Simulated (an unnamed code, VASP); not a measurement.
# GeS2 in two plane-wave programs, part 2 of 2

Wanted: the spread between two codes on one cell, functional and k mesh. The cell is taken from a series of runs on this material, whose earlier steps may have relaxed, scaled, displaced or heated it; both programs get it as it stands.

VASP 6.6.1 and the unnamed code.

So far: Set-up; VASP: zone-centre phonons, PBE.

## (3) the unnamed code: zone-centre phonons, PBE

Level of this step: the unnamed code beside VASP: Kohn-Sham DFT, plane waves, PBE (unnamed code).

The unnamed code runs on its PAW soft_1 files.

The same cell, functional, mesh and smearing now go to the unnamed code, which takes its cutoff from its data sets.

The input, input.yaml:

```yaml
crystal:
  lattice:
    - [3.3840616871, 0.0, 0.0]
    - [-1.6920308435, 2.8720697212, 0.0]
    - [0.0, 0.0, 30.0]
  atoms:
    - { symbol: Ge, position: [0.3331652014, 0.6663304027, 0.3333333333] }
    - { symbol: S, position: [0.6667507326, 0.3335014653, 0.3845767996] }
    - { symbol: S, position: [0.6667507326, 0.3335014653, 0.2820898671] }
  periodic: [true, true, false]
kpoints:
  mp_grid: { grid: [15, 15, 1] }
hamiltonian:
  xc: pbe
  pseudopotentials: { kind: paw, paw: { folder: soft_1 } }
scf:
  occupations: { method: methfessel_paxton, width: 0.2 }
output:
  eigenvalues: true
phonons:
  method: dfpt
```

Started as:

```console
$ dft run input.yaml --threads 4 --pin off --max-ram 16384MiB --backend cpu --events-out ev --progress --plain --runs-dir out
```

Numbers of over 12 decimals in the logs are rounded to 6 here.

The log of the run:

```text
zone centre: on kpoints.mp_grid the ground state, and the responses unless they are solved on pairs of k-points, stand on 64 of the mesh's 225 k-points, reduced under 2 symmetry operations, with k and −k counted as one. Each operation leaves every solved displacement unchanged or reverses it
Engine: dft, aarch64-unknown-linux-gnu
Pseudopotentials: kind: paw
Pseudopotential: Ge, paw, valence charge 14, recommended cutoff 420 eV (normal), soft_1/Ge.paw
Pseudopotential: S, paw, valence charge 6, recommended cutoff 420 eV (normal), soft_1/S.paw
Functional definition: PBE
  parameter kappa = 0.804
  parameter beta = 0.066725
  exchange = pbe_x(kappa = kappa, mu = beta*pi^2/3)
  correlation = pbe_c(beta = beta)
Crystal: 3 atoms, lattice volume = 291.578 Å³
Basis set: ecut = 420 eV, 5757 PW (Γ), exchange–correlation on 48×48×432 points (8 copies of the dense FFT grid, shifted against one another)
Bands: 17, of which v1, the nominal top of the filled ones, is band 13 counted from 1 (12 counted from 0)
Symmetry: 4 space group operations
k-points: 64 of 225 (irreducible under 2 space group operations, time reversal used)
Non-local potential: Ge, projectors of the file, l = 0: 2, l = 1: 2, l = 2: 3, l = 3: 1
Non-local potential: S, projectors of the file, l = 0: 2, l = 1: 2, l = 2: 1
PAW form: soft (Blöchl's): semilocal exchange-correlation on the pseudo side does not see the compensation charge
PAW one-centre angular grid: Ge, 590 points (default); XC on 64 Gauss nodes
PAW one-centre angular grid: S, 110 points (default); XC on 64 Gauss nodes
Initial density: superposition of atomic densities (neutral atoms: chi_scale 0, normalization atom)
Initial wavefunctions: pseudopotential atomic-orbital guess
Functional: x = pbe(κ = 0.804, μ = 0.219515), c = pbe(β = 0.066725)
SCF iter   1: F=—  HF=-6099.004828 eV  |F-HF|=—  |Δ(HF+E_count)|=         —  Δρ=2.10e-2  dr2=1.50e0  ethr=3.10e-3  ⟨swp⟩=13.0  Hψ=9870  notcnv=0
preconditioner: auto → LDOS  [metal: Δε(μ)=0.038 eV  Ē_g=9.883 eV  σ=0.200 eV  W_gap=0.16  n_scr=16 (ndim 8)  ℏωp=8.7 eV  f_vac=0.763  D(μ)=0.45/eV (n_scr^D=4)  β→1.0]
SCF iter   2: F=—  HF=-6098.921423 eV  |F-HF|=—  |Δ(HF+E_count)|=   8.34e-2  S|Δr|=    0.00e0  Δρ=1.31e-2  dr2=1.09e0  ethr=3.10e-3  ⟨swp⟩=5.0  Hψ=3592  notcnv=0
SCF iter   3: F=—  HF=-6098.619888 eV  |F-HF|=—  |Δ(HF+E_count)|=   3.02e-1  S|Δr|=    0.00e0  Δρ=1.71e-3  dr2=1.64e-2  ethr=3.10e-3  ⟨swp⟩=4.5  Hψ=3040  notcnv=0
SCF iter   4: F=—  HF=-6098.616529 eV  |F-HF|=—  |Δ(HF+E_count)|=   3.36e-3  S|Δr|=    0.00e0  Δρ=6.36e-4  dr2=3.19e-3  ethr=6.33e-5  ⟨swp⟩=3.0  Hψ=2400  notcnv=0
SCF iter   5: F=—  HF=-6098.615725 eV  |F-HF|=—  |Δ(HF+E_count)|=   8.04e-4  S|Δr|=    0.00e0  Δρ=1.54e-4  dr2=1.44e-4  ethr=1.23e-5  ⟨swp⟩=3.6  Hψ=2267  notcnv=0
SCF iter   6: F=—  HF=-6098.615714 eV  |F-HF|=—  |Δ(HF+E_count)|=   1.13e-5  S|Δr|=    0.00e0  Δρ=3.34e-5  dr2=5.31e-6  ethr=5.55e-7  ⟨swp⟩=3.0  Hψ=2283  notcnv=0
SCF iter   7: F=—  HF=-6098.615715 eV  |F-HF|=—  |Δ(HF+E_count)|=   1.38e-6  S|Δr|=    0.00e0  Δρ=8.51e-6  dr2=2.19e-7  ethr=2.04e-8  ⟨swp⟩=3.3  Hψ=2661  notcnv=0
SCF iter   8: F=—  HF=-6098.615718 eV  |F-HF|=—  |Δ(HF+E_count)|=   2.54e-6  S|Δr|=    0.00e0  Δρ=2.29e-6  dr2=1.50e-8  ethr=8.41e-10  ⟨swp⟩=3.4  Hψ=2355  notcnv=0
SCF iter   9: F=—  HF=-6098.615718 eV  |F-HF|=—  |Δ(HF+E_count)|=   1.58e-7  S|Δr|=    0.00e0  Δρ=4.66e-7  dr2=6.60e-10  ethr=5.77e-11  ⟨swp⟩=3.5  Hψ=2342  notcnv=0
SCF iter  10: F=—  HF=-6098.615718 eV  |F-HF|=—  |Δ(HF+E_count)|=   7.79e-9  S|Δr|=    0.00e0  Δρ=1.19e-7  dr2=4.27e-11  ethr=2.54e-12  ⟨swp⟩=3.6  Hψ=2453  notcnv=0
SCF iter  11: F=-6098.615718 eV  HF=-6098.615718 eV  |F-HF|=3.31e-10  |Δ(HF+E_count)|=  8.73e-10  S|Δr|=    0.00e0  Δρ=3.10e-8  dr2=2.10e-12  ethr=1.00e-12  ⟨swp⟩=14.0  Hψ=9156  notcnv=0
SCF 1 converged in 11 iterations: F = -6098.615718 eV  dr2 = 2.10e-12
  greatest PAW one-centre occupation: 0.999 electrons in one spin orbital (limit 2), on the Ge atom at site 0 (counted from 0), in its partial waves of l = 2
DFPT response loops at Γ: preconditioner auto → none (partly filled bands, converged f_vac=0.766); β = 0.50; Broyden in place of MSR1
SCF converged after 11 iterations
Stability not checked: this state was not tested for a lower state beside it, because cold or Methfessel-Paxton smearing, or corrected tetrahedra, fill the levels in a way that the test cannot read (fill_not_monotonic; see scf.lower_state_search)
Free energy (F): -6098.615718 eV
Harris-Foulkes:  -6098.615718 eV  (|F-HF|=3.31e-10)
Internal energy: -6098.614230 eV  (E = F + TS)
E sigma→0 (E₀):  -6098.615346 eV
Entropy (-TS):   -0.001488 eV (-0.496 meV/atom)
Fermi energy:    -5.906284 eV
Step filling:    the computed levels leave a gap of 0.0056 eV = 0.0 smearing widths at the electron count; against every level under it full and every level over it empty, smearing changes F+E_penalty+E_count by -0.860 meV and its σ→0 estimate by -0.488 meV
--- Per-component energies (eV) ---
  E_band       = -498.759787
  E_kinetic    = 302.436032
  E_local      = -41205.976344  (includes V_loc(G=0)·N_el)
  E_nonlocal   = 289.610342
  E_hartree    = 20329.567028
  E_xc         = -247.353045
  E_vxc        = -227.881782  (∫ρ·V_xc dr)
  E_paw        = -3233.496117  (= ΣΔE_a)
  E_vpaw       = -316.082059  (= ΣTr[D̂ρ^β])
  E_aug_tail   = 0.000017  (compensation charges beyond the density's cutoff)
  E_ewald      = 17666.597857
  E_smearing   = -0.001488  (= −TS)
  E_closure    = 0.000000  (closes the sum)
  Σ components = -6098.615718   (vs F -6098.615718, Δ=0.00e0)
--- Band table (eV; the first three rows and the last of 64) ---
  k-point 0: bands = [... 9 lower, -6.9236, -6.7988, -5.8118, -5.7022, -4.8454, -1.6624 (-1.6623°), -1.4179, -0.9915]
  k-point 1: bands = [... 9 lower, -7.3633, -7.0482, -6.0289, -5.8709, -4.5050, -1.6272 (-1.6272°), -1.5197, -0.7724]
  k-point 2: bands = [... 9 lower, -8.0550, -7.3642, -6.7693, -6.0303, -4.1939, -1.9655, -1.1864, -0.3698]
  k-point 63: bands = [... 9 lower, -10.2261, -10.0256, -7.9288, -6.6770, -4.8577, -2.6173, -0.2441, 0.0189]
  ° read free of the cell's end (the report's vacuum.weakly_bound_levels)
--- Phonons (Γ-DFPT): 6 representative perturbations + reference, on 64 of 225 k-points (Σ response iterations 19) ---
  k mesh reduced under 2 symmetry operations, with k and −k counted as one. Each operation leaves every solved displacement unchanged or reverses it
  ASR residual: 4.579e-5 → 0.000e0 eV/Å²; symmetrization residual: 8.455e-6 eV/Å²
  ASR residual per site (eV/Å²): 4.58e-5 1.94e-5 1.94e-5
  Γ frequencies (cm⁻¹): -188.71 -182.10 0.00 0.00 0.00 177.14 187.68 334.52 356.42
  non-analytic LO–TO correction: not included (Born effective charges unavailable; polar crystals: no LO–TO splitting at Γ)
```

Run time: 58 s. Hardware: 4 threads of Arm Neoverse V1, shared host; peak memory 1.4 GiB.

## (4) Comparison

Known differences besides the potentials themselves: the unnamed code cuts the interaction across the vacuum, VASP repeats the sheet with a dipole correction (LDIPOL); the cutoff is 420 eV in the unnamed code and 500 eV in VASP. Total energies have different zeros and are not compared.

The two programs side by side:

```csv
quantity,unnamed code,VASP,difference
frequency 3 of the sorted lists (cm⁻¹),0.0,-127.3,+127.3
```

That frequency is where the two lists differ most. Here are all the zone-centre modes by rising frequency (cm⁻¹; imaginary ones negative). Three are rigid translations and should lie at zero:

```csv
program,modes
unnamed code,"-188.7, -182.1, 0.0, 0.0, 0.0, 177.1, 187.7, 334.5, 356.4"
VASP,"-190.4, -184.2, -127.3, -0.7, -0.1, 176.0, 185.5, 355.6, 355.7"
```

Not compared: the zone-centre modes one by one (VASP has an acoustic mode far from zero). Where the cell holds vacuum, a pressure given here is an average over it and none of the material.

## (5) Summary of results

```
difference in frequency 3 of the sorted lists (zone-centre phonons, PBE) : 127 cm⁻¹
```

The difference in frequency 3 of the sorted lists is 127 cm⁻¹ (zone-centre phonons, PBE). What causes the difference of the zone-centre phonons, PBE pair stays open here. How closely two codes agree says nothing of how well the functional describes the real material.

## Going back: the dipole correction in a response run

The run discussed here is shown in an earlier part, not in this one.

The input of VASP's phonon run of GeS2 at PBE combines linear response (IBRION = 8) with the dipole correction (LDIPOL). VASP doesn't warn of that, but in this version the combination can spoil the modes that move atoms along the normal. The modes show it: a free slab can be moved in any direction at no cost, so three of them must be zero, yet only two lie within 10 cm⁻¹ of zero.

The rerun leaves the dipole correction out. Changes to INCAR:

```diff
-LDIPOL = .TRUE.
-IDIPOL = 3
-DIPOL = 0.5 0.5 0.333
-LVHAR = .TRUE.
-KPAR = 2
+KPAR = 8
```

KPAR shares the k points among the ranks. Before and after:

| run | LDIPOL |
| --- | --- |
| first run | on |
| rerun | off |
| finite displacements | on |

The modes in cm⁻¹, with imaginary ones negative and each column sorted, so that a row need not be the same vibration throughout:

| no. | first run | rerun | finite displacements | unnamed code, unchanged |
| --- | --- | --- | --- | --- |
| 1 | -190.4 | -190.4 | -190.5 | -188.7 |
| 2 | -184.2 | -184.2 | -184.2 | -182.1 |
| 3 | -127.3 | -0.6 | -0.4 | 0.0 |
| 4 | -0.7 | -0.4 | -0.2 | 0.0 |
| 5 | -0.1 | -0.1 | -0.1 | 0.0 |
| 6 | 176.0 | 176.0 | 175.7 | 177.1 |
| 7 | 185.5 | 185.5 | 185.7 | 187.7 |
| 8 | 355.6 | 333.6 | 333.8 | 334.5 |
| 9 | 355.7 | 355.4 | 355.4 | 356.4 |

Finite displacements (IBRION = 6) are an independent check, and do work with the dipole correction. Row by row, the rerun and that check differ by at most 0.4 cm⁻¹. The first run was on 2 MPI ranks of Intel Xeon 6975P-C (Granite Rapids), shared host. The new runs used another build of VASP 6.6.1, on 8 MPI ranks of AMD EPYC (Zen 3) in a virtual machine, shared host.

Row by row, the first run and the rerun differ most at no. 3 (-127.3 against -0.6 cm⁻¹) and no. 8 (355.6 against 333.6 cm⁻¹). Row by row, the rerun and the unnamed code differ by at most 2.2 cm⁻¹. The new values replace the first ones. The other numbers above are still those of the first settings.

[Lines on the potential files, build, host, timing and source positions are cut from VASP's logs without a mark.]

[Logs are printed without paths, hosts, clocks, repeated set-up lines and the standing remarks that a program may print on its own settings, such as how far it seeks lower states.]

[Hosts, paths, dates, database ids (printed as entryN), source tags and the programs' standing remarks are cut or masked in the printed files.]

[VASP runs that did not converge can be left out without a line of their own.]
